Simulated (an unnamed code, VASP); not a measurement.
# SnI2 in two plane-wave programs, part 3 of 3

One calculation is typed for both programs; each brings its own data sets. How far apart do they land? The cell is generated by rule, not measured, and may not be a known phase. The cell is taken from a series of VASP runs on this material, whose earlier steps may have relaxed, scaled or displaced it; both programs get it as it stands. Valence electrons are named where the data sets of a main pair hold unlike numbers.

VASP 6.6.1 and the unnamed code.

So far: The starting structure; the unnamed code: zone-centre phonons, PBEsol; VASP: zone-centre phonons, PBEsol.

**3. VASP: zone-centre phonons, PBEsol (continued)**

Level of this step: PBEsol; plane waves and PAW (Sn_d, I); invented cell (VASP).

Numbers of over 12 decimals in the logs are rounded to 6 here.

Parts of OUTCAR (step 3):

```text
ion  position               nearest neighbor table
   1  0.000  0.000  0.000-   3 3.28   3 3.28   3 3.28   2 3.28   3 3.28   2 3.28   2 3.28   2 3.28

  LATTYP: Found a face centered cubic cell.
 ALAT       =     7.5656000000

 Subroutine GETGRP returns: Found 48 space group operations
 (whereof 48 operations were pure point group operations)

The static configuration has the point symmetry O_h .

 Found     47 irreducible k-points:

   k-points           NKPTS =     47   k-points in BZ     NKDIM =     47   number of bands    NBANDS=     20

   dimension x,y,z NGX =    36 NGY =   36 NGZ =   36
   dimension x,y,z NGXF=    72 NGYF=   72 NGZF=   72

   ENCUT  =  400.0 eV  29.40 Ry    5.42 a.u.   8.72  8.72  8.72*2*pi/ulx,y,z

   NELECT =      28.0000    total number of electrons

 k-points in reciprocal lattice and weights: Automatic mesh
   0.00000000  0.00000000  0.00000000       0.001
   0.10000000  0.00000000  0.00000000       0.008
   0.20000000  0.00000000  0.00000000       0.008
   0.30000000  0.00000000  0.00000000       0.008
   0.40000000  0.00000000  0.00000000       0.008
   0.50000000  0.00000000  0.00000000       0.004
   0.10000000  0.10000000  0.00000000       0.006
   0.20000000  0.10000000  0.00000000       0.024
   0.30000000  0.10000000  0.00000000       0.024
[...]
-0.30000000  0.40000000  0.20000000       0.024
  -0.30000000  0.50000000  0.20000000       0.012

 average (electrostatic) potential at core
       1-102.3077       2 -90.8699       3 -90.8699

  Total        1.1279394      1.1279394      1.1279394     -0.0000000      0.0000000     -0.0000000
  in kB       16.6926850     16.6926850     16.6926850     -0.0000000      0.0000000     -0.0000000
  external PRESSURE =      16.6926850 kB  Pullay stress =       0.0000000 kB

  energy-cutoff  :      400.00
  volume of cell :      108.26
      direct lattice vectors                 reciprocal lattice vectors
     0.000000000  3.782800000  3.782800000    -0.132177223  0.132177223  0.132177223
     3.782800000  0.000000000  3.782800000     0.132177223 -0.132177223  0.132177223
     3.782800000  3.782800000  0.000000000     0.132177223  0.132177223 -0.132177223

 POSITION                                       TOTAL-FORCE (eV/Angst)
 -----------------------------------------------------------------------------------
      0.00000      0.00000      0.00000         0.000000      0.000000     -0.000000
      1.89140      1.89140      1.89140         0.000000      0.000000      0.000000
      5.67420      5.67420      5.67420        -0.000000     -0.000000     -0.000000
 -----------------------------------------------------------------------------------
    total drift:                               -0.000000      0.000000      0.000000

 MACROSCOPIC STATIC DIELECTRIC TENSOR (including local field effects in DFT)
 ------------------------------------------------------
           9.112583     0.000000     0.000000
           0.000000     9.112583     0.000000
          -0.000000    -0.000000     9.112583
 ------------------------------------------------------

 PIEZOELECTRIC TENSOR (including local field effects)  for field in x, y, z        (C/m^2)
          XX          YY          ZZ          XY          YZ          ZX
  --------------------------------------------------------------------------------
  x     0.00000     0.00000     0.00000     0.00000     0.00000     0.00000
  y     0.00000     0.00000     0.00000     0.00000     0.00000     0.00000
  z     0.00000     0.00000     0.00000     0.00000     0.00000     0.00000

 BORN EFFECTIVE CHARGES (including local field effects) (in |e|, cummulative output)
 ---------------------------------------------------------------------------------
 ion    1
    1     4.47692     0.00000     0.00000
    2     0.00000     4.47692     0.00000
    3     0.00000     0.00000     4.47692
 ion    2
    1    -2.23846     0.00000     0.00000
    2     0.00000    -2.23846     0.00000
    3     0.00000     0.00000    -2.23846
 ion    3
    1    -2.23846     0.00000     0.00000
    2     0.00000    -2.23846     0.00000
    3     0.00000     0.00000    -2.23846

 Eigenvectors and eigenvalues of the dynamical matrix
 ----------------------------------------------------

   1 f  =    2.922294 THz    18.361314 2PiTHz   97.477229 cm-1    12.085631 meV
             X         Y         Z           dx          dy          dz
      0.000000  0.000000  0.000000     0.000000    0.000000   -0.000000
      1.891400  1.891400  1.891400     0.000000    0.000000   -0.707107
      5.674200  5.674200  5.674200    -0.000000   -0.000000    0.707107

   2 f  =    2.922294 THz    18.361314 2PiTHz   97.477229 cm-1    12.085631 meV
             X         Y         Z           dx          dy          dz
      0.000000  0.000000  0.000000     0.000000   -0.000000   -0.000000
      1.891400  1.891400  1.891400    -0.258028   -0.658348    0.000000
      5.674200  5.674200  5.674200     0.258028    0.658348    0.000000

   3 f  =    2.922294 THz    18.361314 2PiTHz   97.477229 cm-1    12.085631 meV
             X         Y         Z           dx          dy          dz
      0.000000  0.000000  0.000000    -0.000000   -0.000000    0.000000
      1.891400  1.891400  1.891400     0.658348   -0.258028    0.000000
      5.674200  5.674200  5.674200    -0.658348    0.258028    0.000000

   4 f  =    1.633767 THz    10.265260 2PiTHz   54.496598 cm-1     6.756714 meV
             X         Y         Z           dx          dy          dz
      0.000000  0.000000  0.000000     0.597035    0.455747    0.337321
      1.891400  1.891400  1.891400    -0.290975   -0.222116   -0.164399
      5.674200  5.674200  5.674200    -0.290975   -0.222116   -0.164399

   5 f  =    1.633767 THz    10.265260 2PiTHz   54.496598 cm-1     6.756714 meV
             X         Y         Z           dx          dy          dz
      0.000000  0.000000  0.000000    -0.278554   -0.190897    0.750938
      1.891400  1.891400  1.891400     0.135758    0.093037   -0.365982
      5.674200  5.674200  5.674200     0.135758    0.093037   -0.365982

   6 f  =    1.633767 THz    10.265260 2PiTHz   54.496598 cm-1     6.756714 meV
             X         Y         Z           dx          dy          dz
      0.000000  0.000000  0.000000     0.493861   -0.658631    0.015762
      1.891400  1.891400  1.891400    -0.240692    0.320995   -0.007682
      5.674200  5.674200  5.674200    -0.240692    0.320995   -0.007682

   7 f/i=    0.005933 THz     0.037279 2PiTHz    0.197909 cm-1     0.024538 meV
             X         Y         Z           dx          dy          dz
      0.000000  0.000000  0.000000    -0.297006    0.483568    0.002808
      1.891400  1.891400  1.891400    -0.304705    0.496102    0.002881
      5.674200  5.674200  5.674200    -0.304705    0.496102    0.002881

   8 f/i=    0.005933 THz     0.037279 2PiTHz    0.197909 cm-1     0.024538 meV
             X         Y         Z           dx          dy          dz
      0.000000  0.000000  0.000000     0.472622    0.290971   -0.118417
      1.891400  1.891400  1.891400     0.484873    0.298513   -0.121487
      5.674200  5.674200  5.674200     0.484873    0.298513   -0.121487

   9 f/i=    0.005933 THz     0.037279 2PiTHz    0.197909 cm-1     0.024538 meV
             X         Y         Z           dx          dy          dz
      0.000000  0.000000  0.000000    -0.102343   -0.059636   -0.555002
      1.891400  1.891400  1.891400    -0.104996   -0.061182   -0.569389
      5.674200  5.674200  5.674200    -0.104996   -0.061182   -0.569389

 MACROSCOPIC STATIC DIELECTRIC TENSOR IONIC CONTRIBUTION
 ------------------------------------------------------
          37.916280     0.000000     0.000000
           0.000000    37.916280    -0.000000
           0.000000    -0.000000    37.916280
 ------------------------------------------------------

 ELASTIC MODULI CONTR FROM IONIC RELAXATION (kBar)
 Direction    XX          YY          ZZ          XY          YZ          ZX
 --------------------------------------------------------------------------------
 XX          -0.0000     -0.0000     -0.0000      0.0000     -0.0000      0.0000
 YY          -0.0000     -0.0000     -0.0000      0.0000      0.0000     -0.0000
 ZZ          -0.0000     -0.0000     -0.0000     -0.0000      0.0000      0.0000
 XY           0.0000      0.0000     -0.0000    -75.8181      0.0000     -0.0000
 YZ          -0.0000      0.0000      0.0000      0.0000    -75.8181      0.0000
 ZX           0.0000     -0.0000      0.0000     -0.0000      0.0000    -75.8181
 --------------------------------------------------------------------------------

 PIEZOELECTRIC TENSOR IONIC CONTR  for field in x, y, z        (C/m^2)
          XX          YY          ZZ          XY          YZ          ZX
  --------------------------------------------------------------------------------
  x    -0.00000     0.00000     0.00000    -0.00000    -0.00000     0.00000
  y    -0.00000    -0.00000    -0.00000     0.00000     0.00000     0.00000
  z    -0.00000    -0.00000     0.00000     0.00000    -0.00000    -0.00000
```

The PAW data sets were made with PBE, which is usual practice but a small mismatch for other functionals.

**4. Comparison**

Known differences besides the potentials themselves: the data sets hold 48 valence electrons in the unnamed code (on its default PAW (the set named soft_2) files) and 28 in VASP; the cutoff is 420 eV in the unnamed code and 400 eV in VASP; the unnamed code makes its cores anew for this functional, VASP keeps those of its PBE data sets; VASP leaves aspherical gradient terms in its spheres out (LASPH is not set), the unnamed code keeps them. Total energies have different zeros and are not compared.

The two programs side by side:

| quantity | unnamed code | VASP | difference |
| --- | --- | --- | --- |
| ε∞ xx | 9.10 | 9.11 | -0.16 % |
| ε∞ yy | 9.10 | 9.11 | -0.16 % |
| ε∞ zz | 9.10 | 9.11 | -0.16 % |
| Born charge of Sn1 (mean of the diagonal) (e) | 4.48 | 4.48 | 0.00 |
| Born charge of I2 (mean of the diagonal) (e) | -2.24 | -2.24 | 0.00 |
| optical mode 1 to 3 (cm⁻¹) | 53.8 | 54.5 | -1.22 % |
| optical mode 4 to 6 (cm⁻¹) | 97.2 | 97.5 | -0.30 % |

Modes are paired by rising frequency, not by their patterns, so a pair may set unlike modes beside each other; they are those without the splitting of longitudinal modes.

**5. What the set-up changes**

Further runs change the set-up of one program: the unnamed code's method, potentials or start, or VASP's data sets, cutoff or form of LDA. The table gives the unnamed code less VASP for each quantity, since a change that brings one quantity closer may part another.

| run | optical mode 1 to 3 (%) | optical mode 4 to 6 (%) |
| --- | --- | --- |
| as above | -1.2 | -0.30 |
| unnamed code's all-electron LAPW method | -1.3 | -0.26 |

The further unnamed-code run took 98 s on 4 threads of Arm Neoverse V1, shared host.

**6. Outcome**

```yaml
r_m_s_difference_of_the_optical_zone_centre_modes_each_program_s_sorted_by_frequency_zone_centre_phonons_pbesol: 0.52 cm⁻¹
difference_in_optical_mode_1_to_3_zone_centre_phonons_pbesol: -1.2 %
```

What this shows: The r.m.s. difference of the optical zone-centre modes, each program's sorted by frequency is 0.52 cm⁻¹ (zone-centre phonons, PBEsol). The data sets hold unlike numbers of valence electrons (48 in the unnamed code and 28 in VASP), so part of the differences may come from the potentials. Among the rows given in per cent, the largest difference of the zone-centre phonons, PBEsol pair is in optical mode 1 to 3, -1.2 %. For zone-centre phonons, PBEsol, no further run moves any of the tabulated differences by more than a quarter of its size. How closely two codes agree says nothing of how well the functional describes the real material.

[Lines on the potential files, build, host, timing and source positions are cut from VASP's logs without a mark.]

[Logs are printed without paths, hosts, clocks, repeated set-up lines and the standing remarks that a program may print on its own settings, such as how far it seeks lower states.]

[Hosts, paths, dates, database ids (printed as entryN), source tags and the programs' standing remarks are cut or masked in the printed files.]

[VASP runs that did not converge can be left out without a line of their own.]
